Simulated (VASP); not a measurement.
# Adsorption sites of NO on Au(111), part 5 of 7

Where does NO sit on Au(111), and how strongly does it bind?

VASP 6.6.1, plane waves and PAW; the level of theory is named at each step.

So far. Step 6 (The free molecule): The run ended after 4 ionic steps, 0.012 eV below its first step, once the forces on the free atoms met EDIFFG = -0.03. Step 6 (The free molecule): Energy at zero smearing: -11.97373 eV.

### Step 9. Relaxing the adsorbate, site bridge

Level of this step: RPBE, spin-polarised, with small moments to start from; plane waves and PAW (Au, N, O) (VASP).

File INCAR:

```
SYSTEM = Au12NO
PREC = Normal
ENCUT = 440
EDIFF = 1E-05
NELM = 120
ISMEAR = 1
SIGMA = 0.15
LREAL = Auto
ALGO = Fast
GGA = RP
NBANDS = 96
ISPIN = 2
MAGMOM = 0 0 0 0 0 0 0 0 0 0 0 0 0.6 0.6
LASPH = .TRUE.
LMAXMIX = 4
LORBIT = 11
LWAVE = .FALSE.
LCHARG = .FALSE.
KPAR = 4
IBRION = 2
NSW = 50
ISIF = 2
EDIFFG = -0.03
POTIM = 0.4
MAXMIX = 40
IDIPOL = 3
LDIPOL = .TRUE.
DIPOL = 0.5 0.5 0.535
```

File POSCAR:

```
Au12NO
1.0
    5.9349673561      0.0000000000      0.0000000000
    2.9674836780      5.1398325010      0.0000000000
    0.0000000000      0.0000000000     19.8458805542
Au N O
12 1 1
Selective dynamics
Direct
    0.1666666700      0.1666666700      0.3779121800  F F F
    0.6666666700      0.1666666700      0.3779121800  F F F
    0.1666666700      0.6666666700      0.3779121800  F F F
    0.6666666700      0.6666666700      0.3779121800  F F F
    0.8333333300      0.3333333300      0.5026935800  T T T
    0.3333333300      0.3333333300      0.5026935800  T T T
    0.8333333300      0.8333333300      0.5026935800  T T T
    0.3333333300      0.8333333300      0.5026935800  T T T
    0.0000000000      0.0000000000      0.6274078800  T T T
    0.5000000000      0.0000000000      0.6274078800  T T T
    0.0000000000      0.5000000000      0.6274078800  T T T
    0.5000000000      0.5000000000      0.6274078800  T T T
    0.2500000000      0.0000000000      0.6979514900  T T T
    0.2500000000      0.0000000000      0.7564019100  T T T
```

File KPOINTS:

```
Automatic mesh
0
Gamma
6 6 1
0 0 0
```

Potentials, in the order of the species: Au, N and O (PBE family, release 64).

Run with:

```sh
$ mpirun -np 4 vasp_std
```

Output:

```text
[... set-up lines as in an earlier step ...]
 entering main loop
       N       E                     dE             d eps       ncg     rms          rms(c)
DAV:   1     0.899573801203E+03    0.89957E+03   -0.57958E+04  5024   0.111E+03
DAV:   2     0.133529688521E+02   -0.88622E+03   -0.80835E+03  5784   0.256E+02
DAV:   3    -0.434645307937E+02   -0.56817E+02   -0.53983E+02  5856   0.602E+01
DAV:   4    -0.447260315836E+02   -0.12615E+01   -0.12454E+01  5512   0.931E+00
[...]
RMM:  23    -0.410344346691E+02   -0.54063E-04   -0.97940E-06  3112   0.731E-03    0.261E-03
RMM:  24    -0.410344549176E+02   -0.20249E-04   -0.30283E-06  2360   0.362E-03    0.202E-03
RMM:  25    -0.410344628786E+02   -0.79609E-05   -0.16301E-06  2252   0.312E-03
   1 F= -.41034463E+02 E0= -.41036603E+02  d E =-.410345E+02  mag=    -0.0001
[... from here on, the cycles between the ionic steps are left out ...]
   2 F= -.40453889E+02 E0= -.40456048E+02  d E =0.580574E+00  mag=     0.0003
   4 F= -.41408005E+02 E0= -.41411388E+02  d E =-.241668E+00  mag=     0.0002
   7 F= -.41420276E+02 E0= -.41423682E+02  d E =-.979107E-02  mag=    -0.0023
  10 F= -.41437550E+02 E0= -.41440963E+02  d E =-.173142E-01  mag=    -0.0002
  13 F= -.41458782E+02 E0= -.41462232E+02  d E =-.126894E-01  mag=    -0.0006
  16 F= -.41465624E+02 E0= -.41468933E+02  d E =-.684228E-02  mag=     0.0001
  19 F= -.41468316E+02 E0= -.41471506E+02  d E =-.269184E-02  mag=    -0.0002
  22 F= -.41468312E+02 E0= -.41471506E+02  d E =-.268799E-02  mag=    -0.0001
  25 F= -.41471270E+02 E0= -.41474434E+02  d E =-.295709E-02  mag=    -0.0000
  28 F= -.41472772E+02 E0= -.41475893E+02  d E =-.150231E-02  mag=    -0.0005
  31 F= -.41474187E+02 E0= -.41477218E+02  d E =-.291782E-02  mag=     0.0000
  34 F= -.41474384E+02 E0= -.41477409E+02  d E =-.192722E-03  mag=    -0.0003
  37 F= -.41474908E+02 E0= -.41477933E+02  d E =-.716818E-03  mag=    -0.0013
  39 F= -.41474911E+02 E0= -.41477936E+02  d E =-.720063E-03  mag=    -0.0008
[...]
hard stop encountered!  aborting job ...
[...]
|     The electronic self-consistency was not achieved in the given           |
[...]
soft stop encountered!  aborting job ...
  40 F= -.41475149E+02 E0= -.41478204E+02  d E =0.916502E-02  mag=    -0.0022
 deleting file STOPCAR
```

It took 40 min on 4 MPI ranks of Intel Xeon 6975P-C (Granite Rapids), shared host; peak memory 3.8 GiB.

Relaxation path (22 of 39):

```csv
step,energy less that of the first step (eV),largest force (eV/Å)
1,0.0000,4.0971
3,-0.1319,2.6214
5,-0.3760,1.2053
6,-0.2542,5.4589
8,-0.3858,0.2806
10,-0.4031,0.2660
12,-0.4175,0.2803
14,-0.4284,0.3846
15,-0.4309,0.1793
17,-0.4322,0.2245
19,-0.4339,0.1302
21,-0.4339,0.1282
23,-0.4345,0.1093
25,-0.4368,0.5242
26,-0.4370,0.5113
28,-0.4383,0.4063
30,-0.4390,0.1720
32,-0.4397,0.1486
34,-0.4399,0.1165
35,-0.4403,0.0959
37,-0.4404,0.1422
39,-0.4404,0.1746
```

The atoms that moved most (Å):

```csv
atom,dx,dy,dz,length
O14,0.000,0.019,0.186,0.187
Au12,0.000,-0.055,-0.152,0.161
N13,0.000,0.024,0.153,0.155
Au11,0.000,0.002,-0.110,0.110
Au9,-0.099,-0.038,0.013,0.107
Au10,0.099,-0.038,0.013,0.107
Au7,0.000,0.049,-0.002,0.049
Au5,0.019,-0.003,-0.034,0.039
```

The relaxed structure:

```xyz
14
Lattice="5.9350 0.0000 0.0000 2.9675 5.1398 0.0000 0.0000 0.0000 19.8459" Properties=species:S:1:pos:R:3
Au    1.4837    0.8566    7.5000
Au    4.4512    0.8566    7.5000
Au    2.9675    3.4266    7.5000
Au    5.9350    3.4266    7.5000
Au    5.9536    1.7098    9.9425
Au    2.9489    1.7098    9.9425
Au    7.4187    4.3321    9.9744
Au    4.4512    4.2995    9.9619
Au   -0.0990   -0.0384   12.4643
Au    3.0665   -0.0384   12.4643
Au    1.4837    2.5720   12.3419
Au    4.4512    2.5153   12.2995
N     1.4837    0.0240   14.0046
O     1.4837    0.0194   15.1972
```

The stop cut the electronic loop of the last step short, so that step is set aside; the step before it may be unsound too where the loop had begun to diverge.

The run met its time limit with a largest force of 0.17 eV/Å at its last finished step, so it is continued.

### Step 10. Going on with the relaxation

INCAR, as its differences from that of step 9:

```diff
@@ -23,3 +23,3 @@
 EDIFFG = -0.03
-POTIM = 0.4
+POTIM = 0.25
 MAXMIX = 40
```

File POSCAR:

```
Au12NO
1.0
    5.9349673561      0.0000000000      0.0000000000
    2.9674836780      5.1398325010      0.0000000000
    0.0000000000      0.0000000000     19.8458805542
Au N O
12 1 1
Selective dynamics
Direct
    0.1666666700      0.1666666700      0.3779121800  F F F
    0.6666666700      0.1666666700      0.3779121800  F F F
    0.1666666700      0.6666666700      0.3779121800  F F F
    0.6666666700      0.6666666700      0.3779121800  F F F
    0.8368015481      0.3326623403      0.5009842615  T T T
    0.3305361017      0.3326623403      0.5009842615  T T T
    0.8285748378      0.8428503144      0.5025939151  T T T
    0.3317443221      0.8365113457      0.5019651627  T T T
    0.9870472875      0.9925374917      0.6280554178  T T T
    0.5204152208      0.9925374917      0.6280554178  T T T
    0.9997955333      0.5004089334      0.6218863473  T T T
    0.5053135780      0.4893728439      0.6197521458  T T T
    0.2476618478      0.0046763043      0.7056705183  T T T
    0.2481112020      0.0037775961      0.7657589080  T T T
```

KPOINTS is that of step 9.

Run with:

```sh
$ mpirun -np 4 vasp_std
```

Output:

```text
[... set-up lines as in an earlier step ...]
 entering main loop
       N       E                     dE             d eps       ncg     rms          rms(c)
DAV:   1     0.896709554574E+03    0.89671E+03   -0.57904E+04  5016   0.111E+03
DAV:   2     0.127456102687E+02   -0.88396E+03   -0.80604E+03  5792   0.255E+02
DAV:   3    -0.440288317530E+02   -0.56774E+02   -0.53652E+02  5832   0.600E+01
DAV:   4    -0.452511490577E+02   -0.12223E+01   -0.12102E+01  5560   0.911E+00
[...]
RMM:  24    -0.414749224773E+02   -0.58367E-04   -0.10508E-05  3120   0.823E-03    0.209E-03
RMM:  25    -0.414749374287E+02   -0.14951E-04   -0.44193E-06  2863   0.617E-03    0.182E-03
RMM:  26    -0.414749421929E+02   -0.47641E-05   -0.18280E-06  2375   0.377E-03
   1 F= -.41474942E+02 E0= -.41477965E+02  d E =-.414749E+02  mag=    -0.0002
[... from here on, the cycles between the ionic steps are left out ...]
   2 F= -.41474488E+02 E0= -.41477593E+02  d E =0.454398E-03  mag=     0.0013
   5 F= -.41476468E+02 E0= -.41479603E+02  d E =-.118621E-02  mag=    -0.0007
   9 F= -.41476765E+02 E0= -.41479943E+02  d E =-.148319E-02  mag=     0.0001
  13 F= -.41476984E+02 E0= -.41480158E+02  d E =-.212329E-03  mag=     0.0003
  17 F= -.41478809E+02 E0= -.41482065E+02  d E =-.182470E-02  mag=     0.0009
  21 F= -.41478869E+02 E0= -.41482127E+02  d E =-.188553E-02  mag=     0.0014
  25 F= -.41479278E+02 E0= -.41482534E+02  d E =-.408934E-03  mag=    -0.0001
  29 F= -.41479864E+02 E0= -.41483088E+02  d E =-.494393E-03  mag=    -0.0011
  33 F= -.41480741E+02 E0= -.41483897E+02  d E =-.559284E-03  mag=     0.0011
  37 F= -.41481164E+02 E0= -.41484269E+02  d E =-.155775E-03  mag=     0.0002
  41 F= -.41481261E+02 E0= -.41484338E+02  d E =-.252390E-03  mag=    -0.0001
  45 F= -.41481674E+02 E0= -.41484714E+02  d E =-.411484E-03  mag=    -0.0003
  49 F= -.41481883E+02 E0= -.41484877E+02  d E =-.620569E-03  mag=    -0.0001
  50 F= -.41481856E+02 E0= -.41484861E+02  d E =-.593307E-03  mag=    -0.0002
[...]
opt :   2.2478  next Energy=   -41.481888 (dE=-0.625E-03)
```

Wall time 38 min (4 MPI ranks); peak memory 3.8 GiB.

OUTCAR, selected parts (step 10):

```text
 dipolmoment           0.000000      0.000000     -0.005287 electrons x Angstroem

 spin component 1
 k-point     1 :       0.0000    0.0000    0.0000
  band No.  band energies     occupation
    ...
     65      -1.4365      1.00000
     66      -1.4348      1.00000
     67      -1.4281      1.00000
     68      -1.0359      1.00000
     69      -0.1937      1.00777
     70       0.3401     -0.02537
     71       0.5593     -0.00009
     72       0.5601     -0.00009
     73       0.7725     -0.00000
     74       0.9308     -0.00000
    ...

 k-point     2 :       0.1667   -0.0000    0.0000
  band No.  band energies     occupation
    ...
     67      -1.5983      1.00000
     68      -1.1261      1.00000
     69      -0.7755      1.00000
     70      -0.1431      1.01979
     71      -0.0579      1.03279
     72       0.2788     -0.03425
     73       0.4971     -0.00075
     74       0.6002     -0.00002
     75       1.2376     -0.00000
     76       1.5233     -0.00000
    ...

  Total       -6.3528101     -6.5619799     -0.2049525      0.0000000     -0.1316810      0.0000000
  in kB      -16.8127511    -17.3663203     -0.5424080      0.0000000     -0.3484946      0.0000000
  external PRESSURE =     -11.5738265 kB  Pullay stress =       0.0000000 kB

 POSITION                                       TOTAL-FORCE (eV/Angst)
 -----------------------------------------------------------------------------------
      1.48374      0.85664      7.50000         0.000000     -0.005626     -0.026209
      4.45123      0.85664      7.50000         0.000000     -0.004120     -0.036196
      2.96748      3.42656      7.50000        -0.033926      0.028996      0.020499
      5.93497      3.42656      7.50000         0.033926      0.028996      0.020499
      5.95327      1.71270      9.94291        -0.005014      0.012773     -0.019377
      2.94918      1.71270      9.94291         0.005014      0.012773     -0.019377
      7.41871      4.33288     10.00967         0.000000     -0.006850      0.001810
      4.45123      4.30778      9.98186         0.000000     -0.016346      0.003546
      8.79457      5.06068     12.51023         0.006353     -0.040790      0.005247
      6.04285      5.06068     12.51023        -0.006353     -0.040790      0.005247
      1.48374      2.52392     12.34749        -0.000000      0.038281      0.024278
      4.45123      2.48396     12.30771         0.000000     -0.021265      0.003298
      1.48374      0.06645     14.02904        -0.000000      0.007249      0.047469
      1.48374      0.03893     15.22459        -0.000000      0.006719     -0.030734
 -----------------------------------------------------------------------------------
    total drift:                               -0.000197      0.006785      0.042218

  FREE ENERGIE OF THE ION-ELECTRON SYSTEM (eV)
  ---------------------------------------------------
  free  energy   TOTEN  =       -41.4818560537 eV

  energy  without entropy=      -41.4908696931  energy(sigma->0) =      -41.48486060

 vacuum level on the upper side and lower side of the slab         5.026         5.088

 magnetization (x)
# of ion       s       p       d       tot
------------------------------------------
    1       -0.000  -0.000   0.000  -0.000
    2       -0.000  -0.000   0.000   0.000
    3       -0.000  -0.000   0.000  -0.000
    4       -0.000  -0.000   0.000  -0.000
    5       -0.000  -0.000   0.000  -0.000
    6       -0.000  -0.000   0.000  -0.000
    7       -0.000  -0.000   0.000  -0.000
    8       -0.000  -0.000   0.000  -0.000
    9        0.000   0.000   0.000   0.000
   10        0.000   0.000   0.000   0.000
   11       -0.000   0.000  -0.000  -0.000
   12       -0.000  -0.000  -0.000  -0.000
   13        0.000   0.000   0.000   0.000
   14       -0.000   0.000   0.000   0.000
--------------------------------------------------
tot         -0.000   0.000   0.000   0.000

[... 4 parts as in an earlier step ...]

[... 19 further parts left out ...]
[key lines of the parts left out:]
E-fermi :   0.1076
```

CONTCAR:

```
Au12NO
   1.00000000000000
     5.9349673560999996    0.0000000000000000    0.0000000000000000
     2.9674836779999998    5.1398325009999999    0.0000000000000000
     0.0000000000000000    0.0000000000000000   19.8458805542000007
  Au              N               O
    12     1     1
Selective dynamics
Direct
     0.1666666699999979    0.1666666699999979    0.3779121800000027   F   F   F
     0.6666666699999979    0.1666666699999979    0.3779121800000027   F   F   F
     0.1666666699999979    0.6666666699999979    0.3779121800000027   F   F   F
     0.6666666699999979    0.6666666699999979    0.3779121800000027   F   F   F
     0.8364729221664247    0.3332217745904058    0.5010060733472224   T   T   T
     0.3303052933431636    0.3332217745904058    0.5010060733472224   T   T   T
     0.8285000588632842    0.8429998722734310    0.5043700622577708   T   T   T
     0.3309412054347911    0.8381175790304223    0.5029687830695058   T   T   T
     0.9895225562057081    0.9845993512705660    0.6303690142204608   T   T   T
     0.5258780925237188    0.9845993512705660    0.6303690142204608   T   T   T
     0.0044743256191962    0.4910513487616150    0.6221687712743827   T   T   T
     0.5083616682122681    0.4832766634754618    0.6201644759035930   T   T   T
     0.2435360401267157    0.0129279196465740    0.7068994921227426   T   T   T
     0.2462129963140588    0.0075740074718771    0.7671408388117745   T   T   T
```

The steps of the relaxation (22 of 50):

```csv
step,energy less that of the first step (eV),largest force (eV/Å)
1,0.0000,0.1775
3,-0.0003,0.0861
6,-0.0016,0.1063
8,-0.0018,0.0789
10,-0.0018,0.0694
13,-0.0020,0.1236
15,-0.0026,0.1108
17,-0.0039,0.0522
20,-0.0039,0.0575
22,-0.0042,0.0625
24,-0.0042,0.0889
27,-0.0045,0.1819
29,-0.0049,0.0963
31,-0.0053,0.0477
34,-0.0061,0.1107
36,-0.0061,0.0970
38,-0.0063,0.1131
41,-0.0063,0.0711
43,-0.0064,0.0616
45,-0.0067,0.0541
48,-0.0069,0.0504
50,-0.0069,0.0480
```

The atoms that moved most (Å):

```csv
atom,dx,dy,dz,length
Au10,0.009,-0.041,0.046,0.062
Au9,-0.009,-0.041,0.046,0.062
N13,0.000,0.042,0.024,0.049
Au11,0.000,-0.048,0.006,0.048
Au7,0.000,0.001,0.035,0.035
O14,0.000,0.020,0.027,0.034
Au12,0.000,-0.031,0.008,0.032
Au8,0.000,0.008,0.020,0.022
```

Final coordinates:

```cif
data_structure
_symmetry_space_group_name_H-M 'P 1'
_symmetry_Int_Tables_number 1
_cell_length_a 5.9350
_cell_length_b 5.9350
_cell_length_c 19.8459
_cell_angle_alpha 90.000
_cell_angle_beta 90.000
_cell_angle_gamma 60.000
_cell_volume 605.39
loop_
_atom_site_label
_atom_site_type_symbol
_atom_site_fract_x
_atom_site_fract_y
_atom_site_fract_z
_atom_site_occupancy
Au1 Au 0.16667 0.16667 0.37791 1
Au2 Au 0.66667 0.16667 0.37791 1
Au3 Au 0.16667 0.66667 0.37791 1
Au4 Au 0.66667 0.66667 0.37791 1
Au5 Au 0.83647 0.33322 0.50101 1
Au6 Au 0.33031 0.33322 0.50101 1
Au7 Au 0.82850 0.84300 0.50437 1
Au8 Au 0.33094 0.83812 0.50297 1
Au9 Au 0.98952 0.98460 0.63037 1
Au10 Au 0.52588 0.98460 0.63037 1
Au11 Au 0.00447 0.49105 0.62217 1
Au12 Au 0.50836 0.48328 0.62016 1
N13 N 0.24354 0.01293 0.70690 1
O14 O 0.24621 0.00757 0.76714 1
```

The run used up its steps with a largest force of 0.05 eV/Å at its last finished step, short of the threshold. The session accepts it under a looser, picked bar, without proof that a minimum is near.

### Finishing the relaxation

The relaxation in step 10 stopped after 50 ionic steps without meeting its force threshold of 0.03 eV/Å, because NSW = 50 allowed no more. The sign is a missing line: its log doesn't end with «reached required accuracy». So its last structure isn't yet a minimum, and its CONTCAR becomes the POSCAR of a further run.

The new tries, beside the failed run:

| run | outcome | wall time |
| --- | --- | --- |
| first run | not converged after 50 ionic steps | 38 min |
| a restart from CONTCAR | converged after 6 ionic steps | 2.5 min |

The first run was on 4 MPI ranks of Intel Xeon 6975P-C (Granite Rapids), shared host. The rerun used another build of VASP 6.6.1, on 16 MPI ranks of AMD EPYC (Zen 4) in a virtual machine, shared host. The input that worked differs from the first in these lines:

```diff
-NSW = 50
+NSW = 200
```

Started by `mpirun -np 16 vasp_std`, it ends with:

```text
RMM:   2    -0.414822432397E+02   -0.69598E-04   -0.76500E-04  4997   0.114E-01    0.319E-03
RMM:   3    -0.414822581428E+02   -0.14903E-04   -0.14204E-04  4979   0.441E-02    0.432E-03
RMM:   4    -0.414822612927E+02   -0.31499E-05   -0.31938E-05  3552   0.188E-02
   6 F= -.41482261E+02 E0= -.41485255E+02  d E =-.323303E-03  mag=     0.0007
 curvature:  -1.81 expect dE=-0.647E-04 dE for cont linesearch -0.252E-06
 trial: gam=-0.07035 g(F)=  0.357E-04 g(S)=  0.000E+00 ort = 0.108E-04 (trialstep = 0.510E+00)
 search vector abs. value=  0.384E-04
 reached required accuracy - stopping structural energy minimisation
```

Among its results: energy -41.4853 eV; no gap. The further steps changed the free energy by -0.4 meV for the cell. Wherever the unfinished run's energy is used above, it is off by that much.

[end of part 5 of 7]

[Lines on the potential files, build, host, timing and source positions are cut from VASP's logs without a mark.]

[Logs are printed without paths, hosts, clocks, repeated set-up lines and the standing remarks that a program may print on its own settings, such as how far it seeks lower states.]

[Hosts, paths, dates, database ids (printed as entryN), source tags and the programs' standing remarks are cut or masked in the printed files.]

[Runs that stopped without an error message from VASP are left out.]

[In band tables of VASP the shares of atoms and orbitals are scaled to a sum of 1 inside the atoms' spheres.]
